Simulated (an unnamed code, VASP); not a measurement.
## TiO2 (Rutile) in two plane-wave programs

One calculation is typed for both programs; each brings its own data sets and cutoff. How far apart do they land?

Method: plane waves, with VASP 6.6.1 beside it; G0W0 gap at PBE, in the unnamed code.

### 1. The starting structure

It takes space group P4_2/mnm (No. 136, tetragonal). Conventional cell: a = 4.546 Å, b = 4.546 Å, c = 2.928 Å, α = 90.00°, β = 90.00°, γ = 90.00°. Nearest to Ti lie 6 O at 1.93 to 1.95 Å. Nearest to O lie 3 Ti at 1.93 to 1.95 Å. Farther neighbours and most contacts between anions are not listed.

Structure file:

```
Ti O
1.0
     4.54581    0.00000    0.00000
     0.00000    4.54581    0.00000
     0.00000    0.00000    2.92753
Ti O
2 4
Cartesian
  2.2729 2.2729 1.4638
  0.0000 0.0000 0.0000
  3.6549 0.8909 1.4638
  3.1638 3.1638 0.0000
  0.8909 3.6549 1.4638
  1.3820 1.3820 0.0000
```

### 2. VASP: G0W0 gap, PBE

Quasiparticle shifts depend on high empty states and on the cores, so they are the hardest test of two PAW sets.

Lines of VASP's logs that name or quote its potential files are left out.

The run reads the wave functions of an earlier VASP run, which isn't shown here.

Contents of INCAR:

```
SYSTEM = TiO2
PREC = Accurate
ENCUT = 440
ISMEAR = 0
SIGMA = 0.01
LREAL = .FALSE.
GGA = PE
NBANDS = 192
LASPH = .TRUE.
ALGO = EVGW0
NELMGW = 1
ENCUTGW = 120
NOMEGA = 48
PRECFOCK = Fast
NBANDSGW = 32
LWAVE = .FALSE.
LCHARG = .FALSE.
```

Contents of POSCAR:

```
TiO2
1.0
    4.5458109698      0.0000000000      0.0000000000
    0.0000000000      4.5458109698      0.0000000000
    0.0000000000      0.0000000000      2.9275252302
Ti O
2 4
Direct
    0.5000000000      0.5000000000      0.5000000000
    0.0000000000      0.0000000000      0.0000000000
    0.8040255103      0.1959744897      0.5000000000
    0.6959744897      0.6959744897      0.0000000000
    0.1959744897      0.8040255103      0.5000000000
    0.3040255103      0.3040255103      0.0000000000
```

Contents of KPOINTS:

```
Automatic mesh
0
Gamma
4 4 4
0 0 0
```

The projector-augmented-wave data sets are Ti_sv_GW and O_GW (PBE family, release 64).

Started as:

```
$ mpirun -np 8 vasp_std
```

Numbers of over 12 decimals in the logs are rounded to 6 here.

The log of the run:

```text
[banner, memory and clock lines left out]
running    8 mpi-ranks, on    1 nodes
 distrk:  each k-point on    8 cores,    1 groups
 distr:  one band on    1 cores,    8 groups

 POSCAR found type information on POSCAR TiO
 POSCAR found :  2 types and       6 ions
|                                                                             |
|           W    W    AA    RRRRR   N    N  II  N    N   GGGG   !!!           |
|           W    W   A  A   R    R  NN   N  II  NN   N  G    G  !!!           |
|           W    W  A    A  R    R  N N  N  II  N N  N  G       !!!           |
|           W WW W  AAAAAA  RRRRR   N  N N  II  N  N N  G  GGG   !            |
|           WW  WW  A    A  R   R   N   NN  II  N   NN  G    G                |
|           W    W  A    A  R    R  N    N  II  N    N   GGGG   !!!           |
|                                                                             |
|     For optimal performance we recommend to set                             |
|       NCORE = 2 up to number-of-cores-per-socket                            |
|     NCORE specifies how many cores store one orbital (NPAR=cpu/NCORE).      |
|     This setting can greatly improve the performance of VASP for DFT.       |
|     The default, NCORE=1 might be grossly inefficient on modern             |
|     multi-core architectures or massively parallel machines. Do your [...]  |
|     Unfortunately you need to use the default for GW and RPA                |
|     calculations (for HF NCORE is supported but not extensively tested      |
|     yet).                                                                   |
|                                                                             |

|                                                                             |
|           W    W    AA    RRRRR   N    N  II  N    N   GGGG   !!!           |
|           W    W   A  A   R    R  NN   N  II  NN   N  G    G  !!!           |
|           W    W  A    A  R    R  N N  N  II  N N  N  G       !!!           |
|           W WW W  AAAAAA  RRRRR   N  N N  II  N  N N  G  GGG   !            |
|           WW  WW  A    A  R   R   N   NN  II  N   NN  G    G                |
|           W    W  A    A  R    R  N    N  II  N    N   GGGG   !!!           |
|                                                                             |
|     The default for ENCUTGWSOFT is different in this version of VASP.       |
|     please manually set ENCUTGWSOFT =120 in the INCAR file.                 |
|                                                                             |

 LDA part: xc-table for (Slater+PW92), standard interpolation
 found WAVECAR, reading the header
 POSCAR, INCAR and KPOINTS ok, starting setup
 FFT: planning ... GRIDC
 FFT: planning ... GRID_SOFT
 FFT: planning ... GRID
 reading WAVECAR
 the WAVECAR file was read successfully
 initial charge from wavefunction

 The Fermi energy was updated, please check that it is located mid-gap
 values below the HOMO (VB) or above the LUMO (CB) will cause erroneous energies
 E-fermi :   6.1396

 calculate exact exchange contribution
 the WAVEDER file was read successfully
energies w=
    0.000    0.000    0.857    0.000    1.710    0.000    2.556    0.000
    3.393    0.000    4.217    0.000    5.027    0.000    5.823    0.000
    6.604    0.000    7.370    0.000    8.122    0.000    8.862    0.000
    9.591    0.000   10.313    0.000   11.028    0.000   11.739    0.000
   12.450    0.000   13.163    0.000   13.882    0.000   14.610    0.000
   15.350    0.000   16.108    0.000   16.888    0.000   17.694    0.000
   18.534    0.000   19.413    0.000   20.339    0.000   21.324    0.000
   22.376    0.000   23.511    0.000   24.744    0.000   26.094    0.000
   27.591    0.000   29.262    0.000   31.152    0.000   33.314    0.000
   35.820    0.000   38.774    0.000   42.312    0.000   46.640    0.000
   52.060    0.000   59.055    0.000   68.426    0.000   81.618    0.000
  101.526    0.000  134.922    0.000  202.229    0.000  406.854    0.000
 responsefunction array rank=     192
 LDA part: xc-table for (Slater+PW92), standard interpolation

 allocating   6 responsefunctions rank=   192
 shmem allocating  48 responsefunctions rank=   192
 response function shared by NCSHMEM nodes    1
 Doing            6  frequencies on each core in blocks of           48
NQ=   1    0.0000    0.0000    0.0000,
|.........|.........|.........|.........|.........|.........|.........|.........
 performed        737000 updates of chi_q(r,r)
 total number of BLAS operations        193.23 Gflops
NQ=   2    0.2500    0.0000    0.0000,
|.........|.........|.........|.........|.........|.........|.........|.........
 performed       1892000 updates of chi_q(r,r)
 total number of BLAS operations        492.63 Gflops
NQ=   3    0.5000    0.0000    0.0000,
|.........|.........|.........|.........|.........|.........|.........|.........
 performed       2776000 updates of chi_q(r,r)
 total number of BLAS operations        742.79 Gflops
NQ=   4    0.2500    0.2500    0.0000,
|.........|.........|.........|.........|.........|.........|.........|.........
 performed       3734000 updates of chi_q(r,r)
 total number of BLAS operations        996.77 Gflops
NQ=   5    0.5000    0.2500    0.0000,
|.........|.........|.........|.........|.........|.........|.........|.........
 performed       4889000 updates of chi_q(r,r)
 total number of BLAS operations       1323.37 Gflops
NQ=   6    0.5000    0.5000    0.0000,
|.........|.........|.........|.........|.........|.........|.........|.........
 performed       5626000 updates of chi_q(r,r)
 total number of BLAS operations       1531.84 Gflops
NQ=   7    0.0000    0.0000    0.2500,
|.........|.........|.........|.........|.........|.........|.........|.........
 performed       6535000 updates of chi_q(r,r)
 total number of BLAS operations       1749.56 Gflops
NQ=   8    0.2500    0.0000    0.2500,
|.........|.........|.........|.........|.........|.........|.........|.........
 performed       7837000 updates of chi_q(r,r)
 total number of BLAS operations       2098.52 Gflops
NQ=   9    0.5000    0.0000    0.2500,
|.........|.........|.........|.........|.........|.........|.........|.........
 performed       8992000 updates of chi_q(r,r)
 total number of BLAS operations       2404.61 Gflops
NQ=  10    0.2500    0.2500    0.2500,
|.........|.........|.........|.........|.........|.........|.........|.........
 performed      10196000 updates of chi_q(r,r)
 total number of BLAS operations       2723.72 Gflops
NQ=  11    0.5000    0.2500    0.2500,
|.........|.........|.........|.........|.........|.........|.........|.........
 performed      11498000 updates of chi_q(r,r)
 total number of BLAS operations       3061.33 Gflops
NQ=  12    0.5000    0.5000    0.2500,
|.........|.........|.........|.........|.........|.........|.........|.........
 performed      12407000 updates of chi_q(r,r)
 total number of BLAS operations       3329.50 Gflops
NQ=  13    0.0000    0.0000    0.5000,
|.........|.........|.........|.........|.........|.........|.........|.........
 performed      13144000 updates of chi_q(r,r)
 total number of BLAS operations       3508.07 Gflops
NQ=  14    0.2500    0.0000    0.5000,
|.........|.........|.........|.........|.........|.........|.........|.........
 performed      14299000 updates of chi_q(r,r)
 total number of BLAS operations       3787.84 Gflops
NQ=  15    0.5000    0.0000    0.5000,
|.........|.........|.........|.........|.........|.........|.........|.........
 performed      15183000 updates of chi_q(r,r)
 total number of BLAS operations       4007.08 Gflops
NQ=  16    0.2500    0.2500    0.5000,
|.........|.........|.........|.........|.........|.........|.........|.........
 performed      16141000 updates of chi_q(r,r)
 total number of BLAS operations       4261.07 Gflops
NQ=  17    0.5000    0.2500    0.5000,
|.........|.........|.........|.........|.........|.........|.........|.........
 performed      17296000 updates of chi_q(r,r)
 total number of BLAS operations       4547.31 Gflops
NQ=  18    0.5000    0.5000    0.5000,
|.........|.........|.........|.........|.........|.........|.........|.........
 performed      18033000 updates of chi_q(r,r)
 total number of BLAS operations       4730.01 Gflops
 resolving degeneracies of screened two electron integrals

 calculate QP shifts <psi_nk| G(iteration)W_0 |psi_nk>: iteration 1
 entering main loop
```

From OUTCAR (step 2):

```text
ion  position               nearest neighbor table
   1  0.500  0.500  0.500-   4 1.93   6 1.93   4 1.93   6 1.93   5 1.95   3 1.95
   2  0.000  0.000  0.000-   3 1.93   5 1.93   3 1.93   5 1.93   4 1.95   6 1.95
   3  0.804  0.196  0.500-   2 1.93   2 1.93   1 1.95
   4  0.696  0.696  0.000-   1 1.93   1 1.93   2 1.95
   5  0.196  0.804  0.500-   2 1.93   2 1.93   1 1.95
   6  0.304  0.304  0.000-   1 1.93   1 1.93   2 1.95

  LATTYP: Found a simple tetragonal cell.
 ALAT       =     4.5458109698
 C/A-ratio  =     0.6440050520

 Subroutine GETGRP returns: Found 16 space group operations
 (whereof  8 operations were pure point group operations)

The static configuration has the point symmetry D_2h.
 The point group associated with its full space group is D_4h.

 Found     18 irreducible k-points:

   k-points           NKPTS =     18   k-points in BZ     NKDIM =     64   number of bands    NBANDS=    192

   dimension x,y,z NGX =    32 NGY =   32 NGZ =   20
   dimension x,y,z NGXF=    64 NGYF=   64 NGZF=   40

   ENCUT  =  440.0 eV  32.34 Ry    5.69 a.u.   7.77  7.77  5.01*2*pi/ulx,y,z

   NELECT =      48.0000    total number of electrons

  energy-cutoff  :      440.00
  volume of cell :       60.50
      direct lattice vectors                 reciprocal lattice vectors
     4.545810970  0.000000000  0.000000000     0.219982750  0.000000000  0.000000000
     0.000000000  4.545810970  0.000000000     0.000000000  0.219982750  0.000000000
     0.000000000  0.000000000  2.927525230     0.000000000  0.000000000  0.341585442

 k-points in reciprocal lattice and weights: Automatic mesh
   0.00000000  0.00000000  0.00000000       0.016
   0.25000000  0.00000000  0.00000000       0.062
   0.50000000  0.00000000  0.00000000       0.031
   0.25000000  0.25000000  0.00000000       0.062
   0.50000000  0.25000000  0.00000000       0.062
   0.50000000  0.50000000  0.00000000       0.016
   0.00000000  0.00000000  0.25000000       0.031
   0.25000000  0.00000000  0.25000000       0.125
   0.50000000  0.00000000  0.25000000       0.062
[...]
0.50000000  0.25000000  0.50000000       0.062
   0.50000000  0.50000000  0.50000000       0.016

 E-fermi :   6.1396

 QP shifts <psi_nk| G(iteration)W_0 |psi_nk>: iteration 1
 for sc-GW calculations column KS-energies equals QP-energies in previous step
 and V_xc(KS)=  KS-energies - (<T + V_ion + V_H > + <T+V_H+V_ion>^1  + <V_x>^1)
 k-point   1 :       0.0000    0.0000    0.0000
  band No.  KS-energies  QP-energies   sigma(KS)   V_xc(KS)     V^pw_x(r,r')   Z            occupation Imag(sigma)
    ...
     21       4.4656       4.2478     -20.9010     -20.6033     -25.4209       0.7317       2.0000       0.3527
     22       4.7084       4.5727     -20.6724     -20.4866     -25.0971       0.7304       2.0000       0.3502
     23       4.7084       4.5727     -20.6724     -20.4866     -25.0971       0.7304       2.0000       0.3502
     24       5.1800       5.0458     -20.4181     -20.2314     -25.0159       0.7194       2.0000       0.3725
     25       7.0992       8.6177     -17.5139     -19.6036     -11.2554       0.7266       0.0000      -0.3758
     26       7.4055       8.8301     -17.3467     -19.3030     -11.3555       0.7282       0.0000      -0.3751
     27       7.6570       9.1437     -17.8362     -19.9280     -11.4006       0.7107       0.0000      -0.4101
     28       7.7701       9.3159     -18.1157     -20.2853     -11.4791       0.7125       0.0000      -0.4193
    ...

 k-point   2 :       0.2500    0.0000    0.0000
  band No.  KS-energies  QP-energies   sigma(KS)   V_xc(KS)     V^pw_x(r,r')   Z            occupation Imag(sigma)
    ...
     21       3.6937       3.4876     -19.7254     -19.4410     -24.0083       0.7250       2.0000       0.3986
     22       4.0875       3.8761     -20.5204     -20.2311     -24.8461       0.7310       2.0000       0.3592
     23       4.3195       4.1558     -20.1025     -19.8757     -24.5510       0.7214       2.0000       0.3868
     24       4.9359       4.7621     -20.2086     -19.9671     -24.8684       0.7193       2.0000       0.3848
     25       7.4137       8.9003     -17.7474     -19.8061     -11.6044       0.7221       0.0000      -0.3894
     26       7.7492       9.1557     -17.6186     -19.5777     -11.5669       0.7180       0.0000      -0.4084
     27       8.0151       9.5462     -18.3461     -20.5097     -11.6997       0.7076       0.0000      -0.4406
     28       8.0842       9.5589     -18.1773     -20.2667     -11.8292       0.7058       0.0000      -0.4351
    ...

 k-point   3 :       0.5000    0.0000    0.0000
  band No.  KS-energies  QP-energies   sigma(KS)   V_xc(KS)     V^pw_x(r,r')   Z            occupation Imag(sigma)
    ...
     21       3.4860       3.2218     -20.1018     -19.7380     -24.5064       0.7262       2.0000       0.3930
     22       3.4860       3.2218     -20.1018     -19.7380     -24.5064       0.7262       2.0000       0.3930
     23       4.4010       4.1715     -19.8022     -19.4819     -24.5121       0.7166       2.0000       0.4128
     24       4.4010       4.1715     -19.8022     -19.4819     -24.5121       0.7166       2.0000       0.4128
     25       7.8080       9.2625     -17.8613     -19.8977     -11.6550       0.7143       0.0000      -0.4223
     26       7.8080       9.2625     -17.8613     -19.8977     -11.6550       0.7143       0.0000      -0.4223
     27       8.3369       9.8510     -18.6916     -20.8522     -12.0197       0.7008       0.0000      -0.4741
     28       8.3369       9.8510     -18.6916     -20.8522     -12.0197       0.7008       0.0000      -0.4741
    ...

 k-point   4 :       0.2500    0.2500    0.0000
  band No.  KS-energies  QP-energies   sigma(KS)   V_xc(KS)     V^pw_x(r,r')   Z            occupation Imag(sigma)
    ...
     21       3.3657       3.0288     -18.9442     -18.4732     -23.7319       0.7153       2.0000       0.4817
     22       4.0138       3.7622     -20.5525     -20.2074     -25.0603       0.7291       2.0000       0.3702
     23       4.0209       3.8486     -19.9367     -19.6989     -24.1690       0.7245       2.0000       0.3806
     24       4.7528       4.5810     -20.2866     -20.0487     -24.8852       0.7216       2.0000       0.3782
     25       7.1780       8.6813     -17.5582     -19.6255     -11.4057       0.7272       0.0000      -0.3723
     26       7.7819       9.3299     -18.1305     -20.3046     -11.4738       0.7120       0.0000      -0.4217
     27       7.8494       9.2873     -17.8184     -19.8331     -11.6353       0.7137       0.0000      -0.4246
     28       8.3422       9.8541     -18.7059     -20.8651     -12.0433       0.7002       0.0000      -0.4741
    ...

[... 4 further parts left out ...]
```

### Correction: the frequency grid was too coarse

The frequency grid of VASP's run of step 2 drew no warning, which doesn't mean that it is fine enough. The input set NOMEGA = 48 and nothing else about the grid, which reaches 407 eV with a spacing of 0.72 eV near 10 eV. A coarse grid also brings a wide broadening, because the default CSHIFT goes as OMEGAMAX/NOMEGA, and that shifts the quasiparticle levels.

The rerun takes more frequencies, sets the end of the grid's dense part (OMEGAMAX), and fixes CSHIFT so that grid and broadening can be tested one at a time. After a fresh ground state and empty bands, the GW step runs with these changes:

```diff
-NOMEGA = 48
+NOMEGA = 384
+MAXMEM = 1400
+OMEGAMAX = 30
+CSHIFT = 0.2
```

MAXMEM only caps each rank's memory. All runs of the test:

| run | NOMEGA | OMEGAMAX (eV) | CSHIFT (eV) | spacing near 10 eV (eV) | gap (eV) |
| --- | --- | --- | --- | --- | --- |
| first run | 48 | default | default | 0.72 | 3.512 |
| the same again | 48 | default | default | 0.72 | 3.512 |
| test | 192 | 30 | 0.4 | 0.31 | 3.312 |
| test | 192 | 30 | 0.2 | 0.31 | 3.290 |
| rerun | 384 | 30 | 0.2 | 0.15 | 3.291 |

Doubling the grid from 192 to 384 points moves the gap by 1 meV. Halving the broadening from 0.4 to 0.2 eV moves it by 22 meV. So the frequency integration is now good to about 0.02 eV. The first run was on 8 MPI ranks of Intel Xeon 6975P-C (Granite Rapids), shared host. The new runs used another build of VASP 6.6.1, on 8 MPI ranks of AMD EPYC (Zen 4) in a virtual machine, shared host.

The quasiparticle gap on this mesh is 3.29 eV, not 3.51 eV: the first grid put it 0.22 eV (7 %) too high. The smallest direct gap goes from 3.57 to 3.35 eV. Anything else that rests on VASP's first quasiparticle levels still carries the first grid's error. Convergence in the bands, the response cutoff and the k mesh is a separate matter, which this test doesn't settle.

(Continued in part 2 of 2.)

[Lines on the potential files, build, host, timing and source positions are cut from VASP's logs without a mark.]

[Logs are printed without paths, hosts, clocks, repeated set-up lines and the standing remarks that a program may print on its own settings, such as how far it seeks lower states.]

[Hosts, paths, dates, database ids (printed as entryN), source tags and the programs' standing remarks are cut or masked in the printed files.]
